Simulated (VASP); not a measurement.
# TaN (Fm-3m) in VASP: a series of runs

The runs below take TaN through elastic constants, with PBE.

All numbers are computed with VASP 6.6.1; they aren't measurements. Logs are shortened: lines on timing, memory, paths and dates and some standing lists are left out, and cuts for length are marked.

### 1 The cell of the first run

It takes space group Fm-3m (No. 225, cubic). The conventional cell has a = 4.347 Å, b = 4.347 Å, c = 4.347 Å, α = 90.00°, β = 90.00°, γ = 90.00°. Ta (site symmetry m-3m) has 6 N at 2.17 Å within 2.9 Å. N (site symmetry m-3m) has 6 Ta at 2.17 Å within 2.9 Å.

### 2 Elastic constants, PBE

File INCAR:

```
PREC = Accurate
ENCUT = 600
EDIFF = 1E-8
ISMEAR = -1
SIGMA = 0.15
LREAL = F
LASPH = T
NELM = 100
ALGO = Normal
ISIF = 3
LWAVE = F
LCHARG = F
GGA = PE
IBRION = 6
NFREE = 2
POTIM = 0.015
NSW = 1
```

File KPOINTS:

```
regular mesh
0
Gamma
  16 16 16
```

File POSCAR:

```
TaN
1.0
    0.0000000000      2.1732875556      2.1732875556
    2.1732875556      0.0000000000      2.1732875556
    2.1732875556      2.1732875556      0.0000000000
Ta N
1 1
Direct
    0.5000000000      0.5000000000      0.5000000000
    0.0000000000      0.0000000000      0.0000000000
```

Potentials or basis: VASP PAW PBE potentials, release 64 (Ta_pv, N).

Run with:

```console
$ cat potpaw_PBE.64/Ta_pv/POTCAR potpaw_PBE.64/N/POTCAR > POTCAR
$ mpirun -np 1 vasp_std > vasp.out
```

OUTCAR:

```text
PREC = Accurate
   ENCUT = 600
   EDIFF = 1E-8
   ISMEAR = -1
   LREAL = F
   LASPH = T
   NELM = 100
   ISIF = 3
   GGA = PE
   IBRION = 6
   NFREE = 2
   POTIM = 0.015
   NSW = 1

 ion  position               nearest neighbor table
   1  0.500  0.500  0.500-   2 2.17   2 2.17   2 2.17   2 2.17   2 2.17   2 2.17
   2  0.000  0.000  0.000-   1 2.17   1 2.17   1 2.17   1 2.17   1 2.17   1 2.17

  LATTYP: Found a face centered cubic cell.
 ALAT       =     4.3465751112

  Lattice vectors:

 A1 = (   0.0000000000,   2.1732875556,   2.1732875556)
 A2 = (   2.1732875556,   0.0000000000,   2.1732875556)
 A3 = (   2.1732875556,   2.1732875556,   0.0000000000)

Analysis of symmetry for initial positions (statically):
=====================================================================
 Subroutine PRICEL returns:
 Original cell was already a primitive cell.

 Routine SETGRP: Setting up the symmetry group for a
 face centered cubic supercell.

 Subroutine GETGRP returns: Found 48 space group operations
 (whereof 48 operations were pure point group operations)
 out of a pool of 48 trial point group operations.

The static configuration has the point symmetry O_h .

Analysis of symmetry for dynamics (positions and initial velocities):
=====================================================================
 Subroutine PRICEL returns:
 Original cell was already a primitive cell.

 Routine SETGRP: Setting up the symmetry group for a
 face centered cubic supercell.

 Subroutine GETGRP returns: Found 48 space group operations
 (whereof 48 operations were pure point group operations)
 out of a pool of 48 trial point group operations.

The dynamic configuration has the point symmetry O_h .

 Subroutine INISYM returns: Found 48 space group operations
 (whereof 48 operations are pure point group operations),
 and found     1 'primitive' translations

----------------------------------------------------------------------------------------

                                     Primitive cell

  volume of cell :      20.5297

  direct lattice vectors                    reciprocal lattice vectors
     0.000000000  2.173287556  2.173287556    -0.230066196  0.230066196  0.230066196
     2.173287556  0.000000000  2.173287556     0.230066196 -0.230066196  0.230066196
     2.173287556  2.173287556  0.000000000     0.230066196  0.230066196 -0.230066196

  length of vectors
     3.073492736  3.073492736  3.073492736     0.398486340  0.398486340  0.398486340

  position of ions in fractional coordinates (direct lattice)
     0.500000000  0.500000000  0.500000000
     0.000000000  0.000000000  0.000000000

  ion indices of the primitive-cell ions
   primitive index   ion index
                 1           1
                 2           2

----------------------------------------------------------------------------------------

 KPOINTS: regular mesh

Automatic generation of k-mesh.
 Grid dimensions read from file:
 generate k-points for:   16   16   16

 Generating k-lattice:

  Cartesian coordinates                     Fractional coordinates (reciprocal lattice)
    -0.014379137  0.014379137  0.014379137     0.062500000  0.000000000  0.000000000
     0.014379137 -0.014379137  0.014379137     0.000000000  0.062500000  0.000000000
     0.014379137  0.014379137 -0.014379137     0.000000000  0.000000000  0.062500000

  Length of vectors
     0.024905396  0.024905396  0.024905396

  Shift w.r.t. Gamma in fractional coordinates (k-lattice)
     0.000000000  0.000000000  0.000000000

 Subroutine IBZKPT returns following result:
 ===========================================

 Found    145 irreducible k-points:

 Following reciprocal coordinates:
            Coordinates               Weight
  0.000000  0.000000  0.000000      1.000000
  0.062500  0.000000  0.000000      8.000000
  0.125000  0.000000  0.000000      8.000000
  0.187500  0.000000  0.000000      8.000000
  0.250000  0.000000  0.000000      8.000000
  0.312500  0.000000  0.000000      8.000000
[... 16 lines left out ...]
 -0.125000  0.062500  0.000000     24.000000
 -0.062500  0.062500  0.000000     12.000000
 [... further k-points ...]
   k-points           NKPTS =    145   k-points in BZ     NKDIM =    145   number of bands    NBANDS=     12
   number of dos      NEDOS =    301   number of ions     NIONS =      2
   total plane-waves  NPLWV =  21952
   dimension x,y,z NGX =    28 NGY =   28 NGZ =   28
   dimension x,y,z NGXF=    56 NGYF=   56 NGZF=   56
   ions per type =               1   1
   NGX,Y,Z   is equivalent  to a cutoff of  15.15, 15.15, 15.15 a.u.
[... 34 lines left out ...]
  Thomas-Fermi vector in A             =   2.617265
   LORBIT       =      0    0 simple, 1 ext, 2 COOP (PROOUT), +10 PAW based schemes
   GGA     = PE    functional components
   LHFCALC =     F    Hartree Fock is set to
   AEXX    =    0.0000 exact exchange contribution
   IVDW    =     0    specifies the selected vdW correction
   LEPSILON=     F    determine dielectric tensor
   LRPA    =     F    only Hartree local field effects (RPA)
 finite differences with symmetry
 non-spin polarized calculation
  energy-cutoff  :      600.00
  volume of cell :       20.53
 maximum number of plane-waves:       701
 NGX is ok and might be reduce to    28
   NGX = 13   NGY = 13   NGZ = 13

--------------------------------------- Ionic step        1  -------------------------------------------

 number of electron      16.0000001 magnetization

 Free energy of the ion-electron system (eV)
  ---------------------------------------------------
  ext. energy  EPLUGINS =         0.00000000
  ---------------------------------------------------
  free energy    TOTEN  =       -21.79751238 eV

  energy without entropy =      -21.73827581  energy(sigma->0) =      -21.76789410

------------------------ aborting loop because EDIFF is reached ----------------------------------------

  FORCE on cell =-STRESS in cart. coord.  units (eV):
  Direction    XX          YY          ZZ          XY          YZ          ZX
  --------------------------------------------------------------------------------------
  -------------------------------------------------------------------------------------
  Total        2.4246712      2.4246712      2.4246712      0.0000000      0.0000000      0.0000000
  in kB      189.2264570    189.2264570    189.2264570      0.0000000      0.0000000      0.0000000
  external PRESSURE =     189.2264570 kB  Pullay stress =       0.0000000 kB
[... 89 lines left out ...]
  FREE ENERGIE OF THE ION-ELECTRON SYSTEM (eV)
  ---------------------------------------------------
  free  energy   TOTEN  =       -21.7475803014 eV

  energy  without entropy=      -21.6897015188  energy(sigma->0) =      -21.71864091

 E-fermi :  10.1234     XC(G=0): -13.7178

 val. band max:       10.1033191910   @ k =  -0.1875   0.1250   0.0625
 cond. band min:      10.1320883981   @ k =   0.6875   0.1875   0.3750
 fundamental gap:      0.0287692070
 Fermi energy:        10.1233713207

 k-point     1 :       0.0000    0.0000    0.0000
  band No.  band energies     occupation
      1     -25.5483      2.00000
      2     -25.5483      2.00000
      3     -25.5427      2.00000
      4      -9.1595      2.00000
      5       6.1244      2.00000
      6       6.1244      2.00000
      7       6.2070      2.00000
      8       7.8160      2.00000
      9       7.8160      2.00000
     10       8.0079      2.00000
     11      10.0917      1.10523
     12      10.2653      0.55938
[... 333 lines left out ...]
      1     -25.6470      2.00000
      2     -25.5699      2.00000
      3     -25.5517      2.00000
      4      -8.8922      2.00000
      5       4.8877      2.00000
      6       5.1897      2.00000
      7       5.6266      2.00000
      8       8.0004      2.00000
      9       8.2432      1.99999
     10       8.7246      1.99982
     11      10.8866      0.01227
     12      11.4400      0.00031

 [... further k-points ...]

[... ionic steps 4 to 14 ...]

--------------------------------------- Ionic step       15  -------------------------------------------

 number of electron      16.0000000 magnetization

------------------------ aborting loop because EDIFF is reached ----------------------------------------
[... 67 lines left out ...]
--------------------------------------- Ionic step       17  -------------------------------------------

 number of electron      16.0000001 magnetization

 Free energy of the ion-electron system (eV)
  ---------------------------------------------------
  ext. energy  EPLUGINS =         0.00000000
  ---------------------------------------------------
  free energy    TOTEN  =       -21.79644548 eV

  energy without entropy =      -21.73722106  energy(sigma->0) =      -21.76683327

 E-fermi :   9.9459     XC(G=0): -13.6332

 val. band max:        9.9456911911   @ k =  -0.3125   0.3125   0.1250
 cond. band min:       9.9478929991   @ k =   0.3125   0.1250  -0.3125
 fundamental gap:      0.0022018080
 Fermi energy:         9.9459481492

 k-point     1 :       0.0000    0.0000    0.0000
  band No.  band energies     occupation
      1     -25.7535      2.00000
      2     -25.7532      2.00000
      3     -25.7532      2.00000
      4      -9.2080      2.00000
      5       6.0122      2.00000
      6       6.0122      2.00000
      7       6.0139      2.00000
      8       7.7468      2.00000
      9       7.7548      2.00000
     10       7.7548      2.00000
     11      10.0252      0.74176
     12      10.0329      0.71799
[... 374 lines left out ...]
  FREE ENERGIE OF THE ION-ELECTRON SYSTEM (eV)
  ---------------------------------------------------
  free  energy   TOTEN  =       -21.7964454789 eV

  energy  without entropy=      -21.7372210596  energy(sigma->0) =      -21.76683327

 INTERNAL STRAIN TENSORS FROM STRAINED CELLS
 ============================================

 INTERNAL STRAIN TENSOR FOR ION    1 for displacements in x,y,z  (eV/Angst):
          X           Y           Z          XY          YZ          ZX
  --------------------------------------------------------------------------------
  x     0.00000    -0.00000    -0.00000     0.00000    -0.00000    -0.00000
  y     0.00000    -0.00000     0.00000     0.00000    -0.00000    -0.00000
  z     0.00000     0.00000     0.00000    -0.00000     0.00000     0.00000

 INTERNAL STRAIN TENSORS FROM DISPLACED ATOMS
 ============================================

 INTERNAL STRAIN TENSOR FOR ION    1 for displacements in x,y,z  (eV/Angst):
          X           Y           Z          XY          YZ          ZX
  --------------------------------------------------------------------------------
  x     0.00000     0.00000     0.00000     0.00000     0.00000     0.00000
  y     0.00000     0.00000     0.00000     0.00000     0.00000     0.00000
  z     0.00000     0.00000     0.00000     0.00000     0.00000     0.00000

 INTERNAL STRAIN TENSOR FOR ION    2 for displacements in x,y,z  (eV/Angst):
          X           Y           Z          XY          YZ          ZX
  --------------------------------------------------------------------------------
  x     0.00000     0.00000     0.00000     0.00000     0.00000     0.00000
  y     0.00000     0.00000     0.00000     0.00000     0.00000     0.00000
  z     0.00000     0.00000     0.00000     0.00000     0.00000     0.00000

 Eigenvectors and eigenvalues of the dynamical matrix
 ----------------------------------------------------

   1 f  =   13.361965 THz    83.955702 2PiTHz  445.707175 cm-1    55.260622 meV
             X         Y         Z           dx          dy          dz
      2.173288  2.173288  2.173288     0.000000    0.268100    0.000000
      0.000000  0.000000  0.000000     0.000000   -0.963391    0.000000
[... 21 lines left out ...]
   6 f/i=    0.001520 THz     0.009550 2PiTHz    0.050700 cm-1     0.006286 meV
             X         Y         Z           dx          dy          dz
      2.173288  2.173288  2.173288     0.000000   -0.963391    0.000000
      0.000000  0.000000  0.000000     0.000000   -0.268100    0.000000

--------------------------------------------------------------------------------------------------------

 ELASTIC MODULI CONTR FROM IONIC RELAXATION (kBar)
 Direction    XX          YY          ZZ          XY          YZ          ZX
 --------------------------------------------------------------------------------
 XX           0.0000      0.0000      0.0000      0.0000      0.0000      0.0000
 YY           0.0000      0.0000      0.0000      0.0000      0.0000      0.0000
 ZZ           0.0000      0.0000      0.0000      0.0000      0.0000      0.0000
 XY           0.0000      0.0000      0.0000      0.0000      0.0000      0.0000
 YZ           0.0000      0.0000      0.0000      0.0000      0.0000      0.0000
 ZX           0.0000      0.0000      0.0000      0.0000      0.0000      0.0000
 --------------------------------------------------------------------------------

 TOTAL ELASTIC MODULI (kBar)
 Direction    XX          YY          ZZ          XY          YZ          ZX
 --------------------------------------------------------------------------------
 XX        8686.7551   1545.4010   1545.4010     -0.0000     -0.0000      0.0000
 YY        1545.4010   8686.7551   1545.4010      0.0000     -0.0000      0.0000
 ZZ        1545.4010   1545.4010   8686.7551     -0.0000      0.0000     -0.0000
 XY          -0.0000      0.0000     -0.0000    596.5593      0.0000     -0.0000
 YZ          -0.0000     -0.0000      0.0000      0.0000    596.5593      0.0000
 ZX           0.0000      0.0000     -0.0000     -0.0000      0.0000    596.5593
 --------------------------------------------------------------------------------
```

It used 1900 s of CPU time on 1 thread of Intel(R) Xeon(R) Platinum 8488C (Sapphire Rapids), on a shared host.

Results:

- Elastic constants C11, C12, C44: 888, 173, 60 GPa
- Voigt bulk modulus: 412 GPa
- Highest phonon frequency at Γ: 446 cm⁻¹

Phonon frequencies in cm⁻¹ (negative: imaginary):
```
              q point        frequencies
(0.000, 0.000, 0.000)  0 0 0 446 446 446
```

Elastic tensor in Voigt notation (GPa, in the Cartesian axes of the cell as first typed):
```
888 173 173   0   0   0
173 888 173   0   0   0
173 173 888   0   0   0
  0   0   0  60   0   0
  0   0   0   0  60   0
  0   0   0   0   0  60
```

Clamped-ion elastic tensor (GPa):
```
888 173 173   0   0   0
173 888 173   0   0   0
173 173 888   0   0   0
  0   0   0  60   0   0
  0   0   0   0  60   0
  0   0   0   0   0  60
```

Pressure term: the cell is under a pressure of 18.9 GPa, the mean of the first three numbers on the first "in kB" line of OUTCAR. By convention, VASP's IBRION = 6 tables give the curvature of the energy in logarithmic strain, while the moduli and stability follow from the slopes of stress against strain. In a stressed cell the two differ by the pressure in the nine constants of the upper-left block (C11, C12, …, C33). So 18.9 GPa was added to those nine, and the others, such as C44, are unchanged. That makes C11 888 GPa in place of 869, and the Voigt bulk modulus 412 GPa in place of 393. The table in the OUTCAR excerpt is as VASP printed it.

Caveat: the cell is under stress, which shifts elastic constants; spin-orbit coupling is left out, which moves the levels of the heavy elements.

[end of part 1 of 2]

Follow-up:

There is a warning in the output of one of the VASP runs behind these results (TaN, PBE, 16×16×16 mesh):

```
Your highest band is occupied at some k-points! Unless you are
performing a calculation for an insulator or semiconductor, without
unoccupied bands, you have included TOO FEW BANDS!! Please increase
the parameter NBANDS in file INCAR to ensure that the highest band
is unoccupied at all k-points. It is always recommended to include
a few unoccupied bands to accelerate the convergence of
molecular-dynamics runs (even for insulators or semiconductors),
since the presence of unoccupied bands improves wavefunction
prediction and helps to suppress 'band-crossings'.
```

With 12 bands the highest one wasn't always empty. A run without an empty band can't tell whether further states should be occupied, and if they should, its results are off.

The run was repeated with this line in the INCAR, and nothing else changed:

```
NBANDS = 18
```

The warning no longer appears.

|  | first run | second run |
| --- | --- | --- |
| lowest mode of the calculated cell (cm⁻¹) | 0 | 0 |
| highest mode of the calculated cell (cm⁻¹) | 446 | 446 |

Here the values hardly move, which could only be known by checking.

Both runs used VASP 6.6.1, the later one in a build with local bug fixes. The second took 21 min on one core of an Intel Xeon 6975P-C, on a shared host.
